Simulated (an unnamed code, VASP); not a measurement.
# PtS2 in two plane-wave programs

Wanted: the spread between two codes on one cell, functional and k mesh. The cell is taken from a series of runs on this material, whose earlier steps may have relaxed, scaled, displaced or heated it; both programs get it as it stands.

Method: plane waves, with VASP 6.6.1 beside it; PBEsol, in the unnamed code.

### Step 1. Set-up

The cell holds 3 atoms: 1 Pt and 2 S. Cell: a = 3.500 Å, b = 3.527 Å, c = 29.504 Å, α = 90.0°, β = 90.0°, γ = 119.8°. Vacuum lies along c.

As a file:

```
Pt S
1.0
     3.50049    0.00000    0.00000
    -1.75025    3.06213    0.00000
     0.00000    0.00000   29.50400
Pt S
1 2
Direct
  0.00000 0.00000 0.33894
  0.33223 0.66446 0.38053
  0.66777 0.33554 0.29734
```

### Step 2. VASP: zone-centre phonons, PBEsol, pair 1

Second derivatives magnify differences that forces hide, and they need a tight electronic threshold.

Lines of VASP's logs that name or quote its potential files are left out.

Input file INCAR:

```
SYSTEM = PtS2
PREC = Accurate
ENCUT = 500
EDIFF = 1E-08
NELM = 120
ISMEAR = 0
SIGMA = 0.01
LREAL = .FALSE.
ALGO = Normal
GGA = PS
NBANDS = 17
LASPH = .TRUE.
LORBIT = 11
LWAVE = .FALSE.
LCHARG = .FALSE.
ISIF = 2
LDIPOL = .TRUE.
IDIPOL = 3
DIPOL = 0.5 0.5 0.339
LVHAR = .TRUE.
IBRION = 8
GGA_COMPAT = .FALSE.
EFERMI = MIDGAP
NELMDL = -8
KPAR = 2
```

Input file POSCAR:

```
PtS2
1.0
    3.5004901983      0.0000000000      0.0000000000
   -1.7502450992      3.0621347853      0.0000000000
    0.0000000000      0.0000000000     29.5040000000
Pt S
1 2
Direct
    0.0000000000      0.0000000000      0.3389370933
    0.3322278374      0.6644556748      0.3805322136
    0.6677721626      0.3355443252      0.2973419730
```

Input file KPOINTS:

```
Automatic mesh
0
Gamma
9 9 1
0 0 0
```

The projector-augmented-wave data sets are Pt and S (PBE family, release 64).

On the command line:

```
mpirun -np 2 vasp_std
```

Numbers of over 12 decimals in the logs are rounded to 6 here.

Output:

```text
[banner, memory and clock lines left out]
running    2 mpi-ranks, on    1 nodes
 distrk:  each k-point on    1 cores,    2 groups
 distr:  one band on    1 cores,    1 groups

 POSCAR found type information on POSCAR PtS
 POSCAR found :  2 types and       3 ions
|                                                                             |
|               ----> ADVICE to this user running VASP <----                  |
|                                                                             |
|     You enforced a specific xc type in the INCAR file but a different       |
|     [... a line on the potential file left out ...]
|     I HOPE YOU KNOW WHAT YOU ARE DOING!                                     |
|                                                                             |

 LDA part: xc-table for (Slater+PW92), standard interpolation
 POSCAR, INCAR and KPOINTS ok, starting setup
 FFT: planning ... GRIDC
 FFT: planning ... GRID_SOFT
 FFT: planning ... GRID
 WAVECAR not read
 entering main loop
       N       E                     dE             d eps       ncg     rms          rms(c)
DAV:   1     0.176192854074E+03    0.17619E+03   -0.68928E+03   850   0.885E+02
DAV:   2     0.183384715696E+01   -0.17436E+03   -0.16396E+03  1395   0.169E+02
DAV:   3    -0.179592560791E+02   -0.19793E+02   -0.19690E+02  1094   0.723E+01
DAV:   4    -0.183092898517E+02   -0.35003E+00   -0.34959E+00  1178   0.116E+01
DAV:   5    -0.183171411680E+02   -0.78513E-02   -0.78501E-02  1219   0.163E+00
DAV:   6    -0.183173691840E+02   -0.22802E-03   -0.22799E-03  1255   0.260E-01
DAV:   7    -0.183173786171E+02   -0.94332E-05   -0.94331E-05  1232   0.469E-02
DAV:   8    -0.183173791641E+02   -0.54695E-06   -0.54696E-06  1296   0.101E-02    0.186E+01
DAV:   9    -0.171727276899E+02    0.11447E+01   -0.72616E+00  1015   0.250E+01    0.114E+01
DAV:  10    -0.170243769870E+02    0.14835E+00   -0.19962E+00   952   0.142E+01    0.438E+00
DAV:  11    -0.169407900375E+02    0.83587E-01   -0.17342E-01  1031   0.429E+00    0.973E-01
DAV:  12    -0.169361827146E+02    0.46073E-02   -0.36694E-02  1152   0.159E+00    0.282E-01
DAV:  13    -0.169363690954E+02   -0.18638E-03   -0.19936E-03  1084   0.313E-01    0.342E-01
DAV:  14    -0.169365484116E+02   -0.17932E-03   -0.78220E-04  1103   0.251E-01    0.389E-01
[...]
DAV:  30    -0.169365184868E+02   -0.84206E-06   -0.15203E-08   908   0.446E-04    0.666E-04
DAV:  31    -0.169365186986E+02   -0.21182E-06   -0.33519E-09  1016   0.291E-04    0.209E-04
DAV:  32    -0.169365189073E+02   -0.20868E-06   -0.17200E-09   910   0.174E-04    0.358E-04
DAV:  33    -0.169365189881E+02   -0.80812E-07   -0.94614E-10   907   0.136E-04    0.965E-05
DAV:  34    -0.169365190457E+02   -0.57546E-07   -0.35675E-10   852   0.932E-05    0.239E-05
DAV:  35    -0.169365190932E+02   -0.47592E-07   -0.20008E-10   860   0.542E-05    0.272E-05
DAV:  36    -0.169365191086E+02   -0.15366E-07    0.14032E-10   867   0.275E-05    0.109E-05
DAV:  37    -0.169365191168E+02   -0.81598E-08    0.16113E-10   824   0.227E-05
   1 F= -.16936519E+02 E0= -.16936519E+02  d E =0.000000E+00
 Linear response reoptimize wavefunctions to high precision
DAV:   1    -0.169365191180E+02   -0.12130E-08    0.19154E-10   886   0.756E-06
DAV:   2    -0.169365191179E+02    0.41837E-10    0.20141E-10   937   0.243E-06
 Linear response DOF=           6
 Linear response progress:
  Degree of freedom:   1/  6
       N       E                     dE             d eps       ncg     rms          rms(c)
[...]
Linear response progress:
  Degree of freedom:   2/  6
       N       E                     dE             d eps       ncg     rms          rms(c)
RMM:   1    -0.251547936553E+00   -0.25155E+00   -0.24624E-01  1574   0.337E+00
RMM:   2    -0.242447074929E+00    0.91009E-02   -0.86013E-03  1352   0.567E-01    0.246E-01
RMM:   3    -0.242075815871E+00    0.37126E-03   -0.64356E-04  1325   0.152E-01    0.149E-01
RMM:   4    -0.242618556744E+00   -0.54274E-03   -0.10568E-03  1406   0.176E-01    0.278E-02
RMM:   5    -0.242583186240E+00    0.35371E-04   -0.88051E-05  1475   0.586E-02    0.114E-02
RMM:   6    -0.242598029151E+00   -0.14843E-04   -0.95366E-06  1522   0.172E-02    0.409E-03
RMM:   7    -0.242598217727E+00   -0.18858E-06   -0.17253E-06  1518   0.698E-03    0.113E-03
RMM:   8    -0.242586574365E+00    0.11643E-04   -0.14303E-07  1536   0.217E-03    0.783E-04
RMM:   9    -0.242580442457E+00    0.61319E-05   -0.55956E-08  1510   0.127E-03    0.150E-04
RMM:  10    -0.242578570451E+00    0.18720E-05    0.14237E-08  1541   0.341E-04    0.450E-05
RMM:  11    -0.242578845138E+00   -0.27469E-06    0.15204E-08  1591   0.881E-05    0.334E-05
RMM:  12    -0.242579083311E+00   -0.23817E-06   -0.60928E-08  1541   0.400E-05    0.181E-05
RMM:  13    -0.242579287830E+00   -0.20452E-06   -0.54860E-08  1552   0.353E-05    0.317E-06
RMM:  14    -0.242579325548E+00   -0.37718E-07   -0.40636E-08  1589   0.157E-05    0.202E-06
RMM:  15    -0.242579303867E+00    0.21681E-07   -0.15283E-08  1554   0.110E-05    0.899E-07
RMM:  16    -0.242579300430E+00    0.34376E-08   -0.20042E-08  1435   0.909E-06    0.493E-07
 first order change of Fermi-energy   0.29494E-02
 force on displaced ion       1 direction 2 :   0.000 -18.449   0.036
 Linear response progress:
  Degree of freedom:   3/  6
[...]
RMM:  13    -0.277305970824E+00    0.95734E-06   -0.93296E-07  1636   0.119E-03    0.127E-04
RMM:  14    -0.277304110364E+00    0.18605E-05    0.19357E-07  1625   0.594E-04    0.794E-05
RMM:  15    -0.277302721444E+00    0.13889E-05    0.10154E-06  1631   0.348E-04    0.696E-05
RMM:  16    -0.277300286392E+00    0.24351E-05   -0.13423E-07  1624   0.254E-04    0.383E-05
RMM:  17    -0.277299180314E+00    0.11061E-05   -0.49661E-07  1603   0.112E-04    0.159E-05
RMM:  18    -0.277297979475E+00    0.12008E-05   -0.28510E-08  1587   0.854E-05    0.991E-06
RMM:  19    -0.277297671091E+00    0.30838E-06   -0.19542E-07  1582   0.416E-05    0.539E-06
RMM:  20    -0.277297566537E+00    0.10455E-06   -0.19560E-08  1582   0.332E-05    0.292E-06
RMM:  21    -0.277297580908E+00   -0.14370E-07   -0.11739E-07  1573   0.136E-05    0.216E-06
RMM:  22    -0.277297587737E+00   -0.68298E-08   -0.75555E-09  1466   0.151E-05    0.931E-07
 first order change of Fermi-energy   0.13987E+00
 force on displaced ion       1 direction 3 :  -0.000   0.014 -18.565
 Linear response progress:
  Degree of freedom:   4/  6
       N       E                     dE             d eps       ncg     rms          rms(c)
RMM:   1    -0.984442362845E-01   -0.98444E-01    0.18735E-02  3394   0.205E+00
RMM:   2    -0.966499604120E-01    0.17943E-02   -0.28326E-03  2317   0.329E-01    0.157E-01
RMM:   3    -0.967383817969E-01   -0.88421E-04   -0.11969E-04  2274   0.689E-02    0.856E-02
RMM:   4    -0.969065534398E-01   -0.16817E-03   -0.47056E-05  2410   0.392E-02    0.109E-02
RMM:   5    -0.968832523959E-01    0.23301E-04   -0.20145E-06  2504   0.855E-03    0.437E-03
RMM:   6    -0.968632791441E-01    0.19973E-04   -0.39009E-07  2502   0.321E-03    0.127E-03
RMM:   7    -0.968701814735E-01   -0.69023E-05   -0.58804E-08  2477   0.114E-03    0.296E-04
RMM:   8    -0.968705253731E-01   -0.34390E-06    0.13455E-07  2548   0.310E-04    0.950E-05
RMM:   9    -0.968704422632E-01    0.83110E-07    0.24141E-07  2569   0.922E-05    0.507E-05
RMM:  10    -0.968703607238E-01    0.81539E-07    0.27688E-08  2460   0.871E-05    0.113E-05
RMM:  11    -0.968704458387E-01   -0.85115E-07   -0.14205E-09  2633   0.258E-05    0.655E-06
RMM:  12    -0.968704813361E-01   -0.35497E-07    0.27868E-09  2552   0.146E-05    0.425E-06
RMM:  13    -0.968705008368E-01   -0.19501E-07    0.20463E-08  2396   0.151E-05    0.766E-07
RMM:  14    -0.968705000193E-01    0.81752E-09    0.98288E-09  2349   0.107E-05    0.462E-07
 first order change of Fermi-energy  -0.59569E-03
 force on displaced ion       2 direction 1 : -10.052   0.003   0.000
 Linear response progress:
  Degree of freedom:   5/  6
       N       E                     dE             d eps       ncg     rms          rms(c)
RMM:   1    -0.988896530581E-01   -0.98890E-01    0.17627E-02  2068   0.205E+00
RMM:   2    -0.969025800198E-01    0.19871E-02   -0.28650E-03  1414   0.330E-01    0.158E-01
RMM:   3    -0.969867192718E-01   -0.84139E-04   -0.12037E-04  1387   0.694E-02    0.862E-02
RMM:   4    -0.971571795618E-01   -0.17046E-03   -0.49808E-05  1481   0.399E-02    0.112E-02
RMM:   5    -0.971344949308E-01    0.22685E-04   -0.35345E-06  1551   0.953E-03    0.500E-03
RMM:   6    -0.971174815784E-01    0.17013E-04   -0.39015E-07  1538   0.440E-03    0.218E-03
RMM:   7    -0.971138675117E-01    0.36141E-05   -0.12773E-07  1532   0.147E-03    0.837E-04
RMM:   8    -0.971196809872E-01   -0.58135E-05    0.16335E-08  1503   0.887E-04    0.185E-04
RMM:   9    -0.971196441654E-01    0.36822E-07    0.10614E-08  1572   0.216E-04    0.776E-05
RMM:  10    -0.971194068674E-01    0.23730E-06    0.26083E-08  1535   0.870E-05    0.231E-05
RMM:  11    -0.971194948175E-01   -0.87950E-07    0.36226E-08  1573   0.449E-05    0.818E-06
RMM:  12    -0.971195504078E-01   -0.55590E-07    0.33757E-08  1615   0.175E-05    0.506E-06
RMM:  13    -0.971195734615E-01   -0.23054E-07    0.50896E-08  1493   0.172E-05    0.103E-06
RMM:  14    -0.971195783378E-01   -0.48763E-08    0.70187E-08  1516   0.111E-05    0.559E-07
 first order change of Fermi-energy  -0.79588E+00
 force on displaced ion       2 direction 2 :   0.000  -9.897   0.028
 Linear response progress:
  Degree of freedom:   6/  6
       N       E                     dE             d eps       ncg     rms          rms(c)
RMM:   1    -0.152908182602E+00   -0.15291E+00   -0.34985E-02  2227   0.207E+00
RMM:   2    -0.138195508797E+00    0.14713E-01   -0.63608E-03  1501   0.503E-01    0.320E-01
RMM:   3    -0.136202625765E+00    0.19929E-02   -0.15327E-02  1574   0.468E-01    0.268E-01
RMM:   4    -0.134231473388E+00    0.19712E-02   -0.19785E-03  1478   0.206E-01    0.122E-01
RMM:   5    -0.134264041437E+00   -0.32568E-04   -0.25983E-04  1518   0.744E-02    0.381E-02
RMM:   6    -0.134445023294E+00   -0.18098E-03   -0.17061E-05  1535   0.205E-02    0.123E-02
RMM:   7    -0.134539322090E+00   -0.94299E-04   -0.35011E-06  1537   0.985E-03    0.449E-03
RMM:   8    -0.134590758541E+00   -0.51436E-04   -0.14188E-06  1541   0.498E-03    0.246E-03
RMM:   9    -0.134643578918E+00   -0.52820E-04   -0.15044E-06  1504   0.415E-03    0.143E-03
RMM:  10    -0.134690506318E+00   -0.46927E-04   -0.15598E-06  1527   0.358E-03    0.786E-04
RMM:  11    -0.134719027189E+00   -0.28521E-04   -0.13002E-06  1597   0.269E-03    0.423E-04
RMM:  12    -0.134720091001E+00   -0.10638E-05   -0.47033E-08  1597   0.558E-04    0.236E-04
RMM:  13    -0.134724874490E+00   -0.47835E-05   -0.32912E-07  1605   0.122E-03    0.141E-04
RMM:  14    -0.134724228025E+00    0.64647E-06   -0.17069E-06  1651   0.536E-04    0.792E-05
[...]
RMM:  20    -0.134719591353E+00    0.20957E-06   -0.65899E-09  1605   0.424E-05    0.222E-06
RMM:  21    -0.134719613279E+00   -0.21926E-07    0.37274E-08  1518   0.152E-05    0.112E-06
RMM:  22    -0.134719654276E+00   -0.40997E-07    0.20311E-08  1520   0.165E-05    0.836E-07
RMM:  23    -0.134719687194E+00   -0.32918E-07    0.37561E-09  1485   0.120E-05    0.664E-07
RMM:  24    -0.134719740668E+00   -0.53474E-07    0.87388E-09  1469   0.123E-05    0.431E-07
RMM:  25    -0.134719768512E+00   -0.27844E-07    0.20167E-08  1440   0.113E-05    0.266E-07
RMM:  26    -0.134719786624E+00   -0.18112E-07    0.15804E-08  1463   0.113E-05    0.148E-07
RMM:  27    -0.134719787426E+00   -0.80198E-09    0.10227E-08  1302   0.109E-05    0.111E-07
 first order change of Fermi-energy  -0.17450E+00
 force on displaced ion       2 direction 3 :  -0.000   0.036 -11.581
 Linear response finished
```

Parts of OUTCAR (step 2):

```text
ion  position               nearest neighbor table
   1  0.000  0.000  0.339-   3 2.37   2 2.37   3 2.37   2 2.37   3 2.38   2 2.38
   2  0.332  0.664  0.381-   1 2.37   1 2.37   1 2.38
   3  0.668  0.336  0.297-   1 2.37   1 2.37   1 2.38

  LATTYP: Found a base centered orthorhombic cell.
 ALAT       =     3.5004901983
 B/A-ratio  =     1.7495462703
 C/A-ratio  =     8.4285338134

 Subroutine GETGRP returns: Found  4 space group operations
 (whereof  2 operations were pure point group operations)

The static configuration has the point symmetry C_1h.
 The point group associated with its full space group is C_2h.

 Found     25 irreducible k-points:

   k-points           NKPTS =     25   k-points in BZ     NKDIM =     25   number of bands    NBANDS=     17

   dimension x,y,z NGX =    28 NGY =   28 NGZ =  216
   dimension x,y,z NGXF=    56 NGYF=   56 NGZF=  432

   ENCUT  =  500.0 eV  36.75 Ry    6.06 a.u.   6.38  6.43 53.79*2*pi/ulx,y,z

   NELECT =      22.0000    total number of electrons

 k-points in reciprocal lattice and weights: Automatic mesh
   0.00000000  0.00000000  0.00000000       0.012
   0.11111111  0.00000000  0.00000000       0.049
   0.22222222  0.00000000  0.00000000       0.049
   0.33333333  0.00000000  0.00000000       0.049
   0.44444444  0.00000000  0.00000000       0.049
   0.00000000  0.11111111  0.00000000       0.025
   0.11111111  0.11111111  0.00000000       0.049
   0.22222222  0.11111111  0.00000000       0.049
   0.33333333  0.11111111  0.00000000       0.049
[...]
0.00000000  0.44444444  0.00000000       0.025
   0.11111111  0.44444444  0.00000000       0.025

 dipolmoment           0.000000      0.000000     -0.000000 electrons x Angstroem

 average (electrostatic) potential at core
       1 -78.2385       2 -95.4054       3 -95.4054

  Total        0.4723372      0.0409735     -0.0844556     -0.0000000      0.0003946     -0.0000000
  in kB        2.3929225      0.2075771     -0.4278632     -0.0000000      0.0019991     -0.0000000
  external PRESSURE =       0.7242121 kB  Pullay stress =       0.0000000 kB

  energy-cutoff  :      500.00
  volume of cell :      316.25
      direct lattice vectors                 reciprocal lattice vectors
     3.500490198  0.000000000  0.000000000     0.285674275  0.163284778  0.000000000
    -1.750245099  3.062134785  0.000000000     0.000000000  0.326569557  0.000000000
     0.000000000  0.000000000 29.504000000     0.000000000  0.000000000  0.033893709

 POSITION                                       TOTAL-FORCE (eV/Angst)
 -----------------------------------------------------------------------------------
      0.00000      0.00000     10.00000         0.000000      0.000000      0.000000
     -0.00000      2.03465     11.22722        -0.000000      0.000127     -0.022328
      1.75025      1.02748      8.77278         0.000000     -0.000127      0.022328
 -----------------------------------------------------------------------------------
    total drift:                               -0.000000     -0.000000     -0.000018

 Eigenvectors and eigenvalues of the dynamical matrix
 ----------------------------------------------------

   1 f  =   10.133878 THz    63.673036 2PiTHz  338.029797 cm-1    41.910334 meV
             X         Y         Z           dx          dy          dz
      0.000000  0.000000 10.000000     0.000000    0.000000   -0.000000
     -0.000000  2.034653 11.227222     0.000000   -0.010260    0.707032
      1.750245  1.027482  8.772778    -0.000000    0.010260   -0.707032

   2 f  =    9.855064 THz    61.921191 2PiTHz  328.729536 cm-1    40.757250 meV
             X         Y         Z           dx          dy          dz
      0.000000  0.000000 10.000000     0.000000   -0.026883    0.488718
     -0.000000  2.034653 11.227222    -0.000000    0.033134   -0.615726
      1.750245  1.027482  8.772778    -0.000000    0.033134   -0.615726

   3 f  =    9.761234 THz    61.331639 2PiTHz  325.599703 cm-1    40.369200 meV
             X         Y         Z           dx          dy          dz
      0.000000  0.000000 10.000000    -0.497491    0.000000    0.000000
     -0.000000  2.034653 11.227222     0.613393   -0.000000   -0.000000
      1.750245  1.027482  8.772778     0.613393   -0.000000   -0.000000

   4 f  =    9.666094 THz    60.733861 2PiTHz  322.426194 cm-1    39.975735 meV
             X         Y         Z           dx          dy          dz
      0.000000  0.000000 10.000000     0.000000    0.496620    0.026828
     -0.000000  2.034653 11.227222    -0.000000   -0.612556   -0.033157
      1.750245  1.027482  8.772778    -0.000000   -0.612556   -0.033157

   5 f  =    9.029201 THz    56.732144 2PiTHz  301.181733 cm-1    37.341759 meV
             X         Y         Z           dx          dy          dz
      0.000000  0.000000 10.000000    -0.000000   -0.000000    0.000000
     -0.000000  2.034653 11.227222     0.707107   -0.000000   -0.000000
      1.750245  1.027482  8.772778    -0.707107    0.000000    0.000000

   6 f  =    8.973823 THz    56.384190 2PiTHz  299.334499 cm-1    37.112731 meV
             X         Y         Z           dx          dy          dz
      0.000000  0.000000 10.000000    -0.000000   -0.000000   -0.000000
     -0.000000  2.034653 11.227222    -0.000000   -0.707032   -0.010260
      1.750245  1.027482  8.772778     0.000000    0.707032    0.010260

   7 f/i=    0.000654 THz     0.004109 2PiTHz    0.021813 cm-1     0.002704 meV
             X         Y         Z           dx          dy          dz
      0.000000  0.000000 10.000000     0.000000    0.867551   -0.001405
     -0.000000  2.034653 11.227222     0.000000    0.351676   -0.000572
      1.750245  1.027482  8.772778     0.000000    0.351676   -0.000572

   8 f/i=    0.000974 THz     0.006123 2PiTHz    0.032505 cm-1     0.004030 meV
             X         Y         Z           dx          dy          dz
      0.000000  0.000000 10.000000     0.867469   -0.000000    0.000000
     -0.000000  2.034653 11.227222     0.351779   -0.000000    0.000000
      1.750245  1.027482  8.772778     0.351779   -0.000000    0.000000

   9 f/i=    0.090202 THz     0.566756 2PiTHz    3.008814 cm-1     0.373045 meV
             X         Y         Z           dx          dy          dz
      0.000000  0.000000 10.000000     0.000000   -0.001185   -0.872028
     -0.000000  2.034653 11.227222     0.000000   -0.000843   -0.346095
      1.750245  1.027482  8.772778     0.000000   -0.000843   -0.346095

 ELASTIC MODULI CONTR FROM IONIC RELAXATION (kBar)
 Direction    XX          YY          ZZ          XY          YZ          ZX
 --------------------------------------------------------------------------------
 XX        -202.7897   -104.5764   -180.4187      0.0000     91.9466     -0.0000
 YY        -104.5764   -194.7977   -178.9356      0.0000    -85.9985      0.0000
 ZZ        -180.4187   -178.9356   -212.8911      0.0000      0.4531     -0.0000
 XY           0.0000      0.0000      0.0000    -52.0050      0.0000     88.4658
 YZ          91.9466    -85.9985      0.4531      0.0000   -168.0437      0.0000
 ZX          -0.0000      0.0000     -0.0000     88.4658      0.0000   -150.4895
 --------------------------------------------------------------------------------

 vacuum level on the upper side and lower side of the slab         2.110         2.110
```

The gap is read on the k-mesh alone, so it is an upper bound where the band edges lie off the mesh. Energies printed during the response cycles are not total energies of the cell. The PAW data sets were made with PBE, which is usual practice but a small mismatch for other functionals.

### A check: the dipole correction in a response run

The input of VASP's phonon run in step 2 combines linear response (IBRION = 8) with the dipole correction (LDIPOL). VASP doesn't warn of that, but in this version the combination can spoil the modes that move atoms along the normal.

The rerun leaves the dipole correction out. Changes to INCAR:

```diff
-LDIPOL = .TRUE.
-IDIPOL = 3
-DIPOL = 0.5 0.5 0.339
-LVHAR = .TRUE.
-KPAR = 2
+KPAR = 8
```

KPAR shares the k points among the ranks. The runs side by side:

| run | LDIPOL |
| --- | --- |
| first run | on |
| rerun | off |
| finite displacements | on |

The modes in cm⁻¹, with imaginary ones negative and each column sorted, so that a row need not be the same vibration throughout:

| no. | first run | rerun | finite displacements |
| --- | --- | --- | --- |
| 1 | -3.0 | 0.0 | -0.1 |
| 2 | 0.0 | 0.0 | 0.0 |
| 3 | 0.0 | 0.0 | 0.0 |
| 4 | 299.3 | 299.3 | 299.4 |
| 5 | 301.2 | 301.2 | 301.2 |
| 6 | 322.4 | 322.4 | 322.4 |
| 7 | 325.6 | 325.6 | 325.7 |
| 8 | 328.7 | 326.6 | 326.6 |
| 9 | 338.0 | 337.7 | 337.6 |

Finite displacements (IBRION = 6) are an independent check, and do work with the dipole correction. Row by row, the rerun and that check differ by at most 0.2 cm⁻¹. Differences are taken before rounding. The first run was on 2 MPI ranks of Intel Xeon Platinum 8375C at 2.90GHz (Ice Lake), shared host. The new runs used another build of VASP 6.6.1, on 8 MPI ranks of AMD EPYC (Zen 4) in a virtual machine, shared host.

Row by row, the first run and the rerun differ by at most 3.0 cm⁻¹. The other numbers above are still those of the first settings.

(Part 1 of 3 ends here.)

[Lines on the potential files, build, host, timing and source positions are cut from VASP's logs without a mark.]

[Logs are printed without paths, hosts, clocks, repeated set-up lines and the standing remarks that a program may print on its own settings, such as how far it seeks lower states.]

[Hosts, paths, dates, database ids (printed as entryN), source tags and the programs' standing remarks are cut or masked in the printed files.]

[VASP runs that did not converge can be left out without a line of their own.]
